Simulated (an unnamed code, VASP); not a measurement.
**SiO2: VASP beside the unnamed code**

Aim: how closely do two programs agree when they are given the same cell, functional and k mesh? The cell is taken from a series of runs on this material, whose earlier steps may have relaxed, scaled, displaced or heated it; both programs get it as it stands.

Program: the unnamed code. Level of theory: plane waves, with VASP 6.6.1 beside it; LDA. Results are calculated unless marked as measured.

## 1. Set-up

The cell holds 3 atoms: 1 Si and 2 O. Its edges and angles: a = 2.583 Å, b = 2.544 Å, c = 28.700 Å, α = 90.0°, β = 90.0°, γ = 120.5°. Vacuum lies along c.

## 2. The unnamed code: zone-centre phonons, LDA, pair 1

The unnamed code runs on its PAW soft_1 files.

Second derivatives magnify differences that forces hide, and they need a tight electronic threshold.

The input, input.yaml:

```yaml
crystal:
  lattice:
    - [2.5826657152, 0.0, 0.0]
    - [-1.2913328576, 2.1919210365, 0.0]
    - [0.0, 0.0, 28.7]
  atoms:
    - { symbol: Si, position: [0.3334926668, 0.6669853336, 0.3484320557] }
    - { symbol: O, position: [0.6665869999, 0.3331739998, 0.3857193645] }
    - { symbol: O, position: [0.6665869999, 0.3331739998, 0.3111447469] }
  periodic: [true, true, false]
kpoints:
  mp_grid: { grid: [12, 12, 1] }
hamiltonian:
  xc: lda
  pseudopotentials: { kind: paw, paw: { folder: soft_1 }, xc_functional: pbe }
scf:
  occupations: { method: fixed }
output:
  eigenvalues: true
phonons:
  method: dfpt
```

Run with:

```
dft run input.yaml --threads 4 --pin off --max-ram 16384MiB --backend cpu --events-out ev --progress --plain --runs-dir out
```

Numbers of over 12 decimals in the logs are rounded to 6 here.

The log of the run:

```text
Warning: crystal.symmetry: narrowed to the stabiliser of the run's FFT grids — unitary ops 4 → 2. A phonons.method: dfpt run fills in the rows of the dynamical matrix that it does not solve by its symmetry operations, which is exact only for operations that map its FFT grids onto themselves: filled in by any other, the frequencies could depend on the order in which like atoms are typed, or, by more than the grids' own error, on where the crystal sits among the grids' points. Excluded: 2 operations. The run can therefore solve more perturbations, solve them on more k-points, or both, and cost more. [rest of the remark cut]
Engine: dft, aarch64-unknown-linux-gnu
Pseudopotentials: kind: paw
Pseudopotential: Si, paw, valence charge 4, recommended cutoff 420 eV (normal), soft_1/Si.paw
Pseudopotential: O, paw, valence charge 6, recommended cutoff 420 eV (normal), soft_1/O.paw
Functional definition: SPW92
  exchange = slater_x
  correlation = pw_c
Crystal: 3 atoms, lattice volume = 162.471 Å³
Basis set: ecut = 420 eV, 3249 PW (Γ), exchange–correlation on 36×36×384 points (8 copies of the dense FFT grid, shifted against one another)
Bands: 12, of which v1, the nominal top of the filled ones, is band 8 counted from 1 (7 counted from 0)
Symmetry: 4 space group operations
k-points: 43 of 144 (irreducible under 2 space group operations, time reversal used)
Non-local potential: Si, projectors of the file, l = 0: 2, l = 1: 2, l = 2: 1
Non-local potential: O, projectors of the file, l = 0: 2, l = 1: 2, l = 2: 1
PAW form: soft (Blöchl's): semilocal exchange-correlation on the pseudo side does not see the compensation charge
PAW frozen core: Si, regenerated for the run's functional, and the local potential with it (the file was generated under x = pbe(κ = 0.804, μ = 0.219515), c = pbe(β = 0.066725))
PAW frozen core: O, regenerated for the run's functional, and the local potential with it (the file was generated under x = pbe(κ = 0.804, μ = 0.219515), c = pbe(β = 0.066725))
PAW one-centre angular grid: Si, 110 points (default); XC on 64 Gauss nodes
PAW one-centre angular grid: O, 110 points (default); XC on 64 Gauss nodes
Initial density: superposition of atomic densities (neutral atoms: chi_scale 0, normalization atom)
Initial wavefunctions: pseudopotential atomic-orbital guess
Functional: x = slater, c = lda
SCF iter   1: F=—  HF=-1721.587100 eV  |F-HF|=—  |Δ(HF+E_count)|=         —  Δρ=6.57e-2  dr2=6.52e0  ethr=3.10e-3  ⟨swp⟩=8.1  Hψ=4300  notcnv=0  defer=79
preconditioner: auto → none  [insulator: Δε(μ)=5.579 eV  Ē_g=18.298 eV  n_scr=16 (ndim 8)  ℏωp=11.7 eV  f_vac=0.800  ε∞_Penn≈1.4]
SCF iter   2: F=—  HF=-1720.075423 eV  |F-HF|=—  |Δ(HF+E_count)|=    1.51e0  Δρ=3.74e-2  dr2=1.46e0  ethr=3.10e-3  ⟨swp⟩=6.8  Hψ=2517  notcnv=0  defer=83
SCF iter   3: F=—  HF=-1719.661373 eV  |F-HF|=—  |Δ(HF+E_count)|=   4.14e-1  Δρ=1.04e-2  dr2=7.39e-2  ethr=3.10e-3  ⟨swp⟩=4.3  Hψ=1671  notcnv=0  defer=82
SCF iter   4: F=—  HF=-1719.646185 eV  |F-HF|=—  |Δ(HF+E_count)|=   1.52e-2  Δρ=1.60e-3  dr2=3.48e-3  ethr=4.62e-4  ⟨swp⟩=3.9  Hψ=1107  notcnv=0  defer=85
SCF iter   5: F=—  HF=-1719.645382 eV  |F-HF|=—  |Δ(HF+E_count)|=   8.03e-4  Δρ=2.77e-4  dr2=5.49e-5  ethr=2.17e-5  ⟨swp⟩=3.8  Hψ=1334  notcnv=0  defer=86
SCF iter   6: F=—  HF=-1719.645389 eV  |F-HF|=—  |Δ(HF+E_count)|=   7.47e-6  Δρ=7.24e-5  dr2=3.14e-6  ethr=3.43e-7  ⟨swp⟩=3.6  Hψ=1242  notcnv=0  defer=86
SCF iter   7: F=—  HF=-1719.645390 eV  |F-HF|=—  |Δ(HF+E_count)|=   3.44e-7  Δρ=2.10e-5  dr2=2.53e-7  ethr=1.96e-8  ⟨swp⟩=2.8  Hψ=939  notcnv=0  defer=86
SCF iter   8: F=—  HF=-1719.645389 eV  |F-HF|=—  |Δ(HF+E_count)|=   7.28e-7  Δρ=1.66e-6  dr2=3.20e-9  ethr=1.58e-9  ⟨swp⟩=3.7  Hψ=1186  notcnv=0  defer=86
SCF iter   9: F=-1719.645389 eV  HF=-1719.645389 eV  |F-HF|=1.64e-11  |Δ(HF+E_count)|=  8.47e-10  Δρ=2.19e-7  dr2=1.63e-11  ethr=1.00e-12  ⟨swp⟩=23.0  Hψ=7953  notcnv=0
SCF 1 converged in 9 iterations: F = -1719.645389 eV  dr2 = 1.63e-11
  greatest PAW one-centre occupation: 0.868 electrons in one spin orbital (limit 2), on the O atom at site 2 (counted from 0), in its partial waves of l = 0
DFPT response loops at Γ: preconditioner auto → none (the input reference at scf.mixing.eps_inf says where Resta's filter doesn't serve); β = 0.50; Broyden in place of MSR1
SCF converged after 9 iterations
Free energy (F): -1719.645389 eV
Harris-Foulkes:  -1719.645389 eV  (|F-HF|=1.64e-11)
Internal energy: -1719.645389 eV  (E = F + TS)
E sigma→0 (E₀):  -1719.645389 eV
Fermi energy:    -9.065706 eV
--- Per-component energies (eV) ---
  E_band       = -267.877527
  E_kinetic    = 389.519454
  E_local      = -25137.341607  (includes V_loc(G=0)·N_el)
  E_nonlocal   = 129.897071
  E_hartree    = 12337.401285
  E_xc         = -199.958201
  E_vxc        = -233.410294  (∫ρ·V_xc dr)
  E_paw        = -788.749835  (= ΣΔE_a)
  E_vpaw       = -91.346319  (= ΣTr[D̂ρ^β])
  E_aug_tail   = 0.001581  (compensation charges beyond the density's cutoff)
  E_ewald      = 11549.306688
  E_core_change = 0.278174  (= ΣΔE_core)
  E_smearing   = -0.000000  (= −TS)
  E_closure    = -0.000000  (closes the sum)
  Σ components = -1719.645389   (vs F -1719.645389, Δ=0.00e0)
--- Band table (eV; the first three rows and the last of 43) ---
  k-point 0: bands = [... 4 lower, -11.0153, -10.4037, -9.7177, -9.6033, -5.1664, -0.4250 (-0.4267°), -0.2775, 0.3917]
  k-point 1: bands = [... 4 lower, -11.3275, -10.3438, -10.0556, -9.8184, -4.6903, -0.1851 (-0.1872°), -0.0866, 0.6401]
  k-point 2: bands = [... 4 lower, -11.6790, -11.2409, -10.1113, -10.0838, -3.9627, 0.4182 (0.4167°), 0.4672, 0.8899]
  k-point 42: bands = [... 4 lower, -14.3820, -13.5177, -12.3591, -9.2431, -3.5277, -0.3782, 3.4690, 4.7217]
  ° read free of the cell's end (the report's vacuum.weakly_bound_levels)
--- Phonons (Γ-DFPT): 9 representative perturbations + reference, on 43 of 144 k-points (Σ response iterations 34) ---
  ASR residual: 6.759e-5 → 0.000e0 eV/Å²; symmetrization residual: 3.502e-6 eV/Å²
  The last average, over the group as it would stand without the narrowing to the FFT grids, took up to 1.004e-6 eV/Å² of the zone centre's force constants
  ASR residual per site (eV/Å²): 1.37e-5 6.76e-5 6.76e-5
  Γ frequencies (cm⁻¹): -263.75 -230.74 0.00 0.00 0.00 464.12 492.40 876.73 931.47
  non-analytic LO–TO correction: not included (Born effective charges unavailable; polar crystals: no LO–TO splitting at Γ)
```

Run time: 19 s. Hardware: 4 threads of Arm Neoverse V1, shared host; peak memory 0.54 GiB.

Reading the cycles: dr2 is the Hartree energy of the density residual (eV), the measure of convergence; HF is the Harris–Foulkes estimate of the energy, which meets the free energy F at convergence.

(Part 1 of 3 ends here.)

[Lines on the potential files, build, host, timing and source positions are cut from VASP's logs without a mark.]

[Logs are printed without paths, hosts, clocks, repeated set-up lines and the standing remarks that a program may print on its own settings, such as how far it seeks lower states.]

[Hosts, paths, dates, database ids (printed as entryN), source tags and the programs' standing remarks are cut or masked in the printed files.]

[VASP runs that did not converge can be left out without a line of their own.]
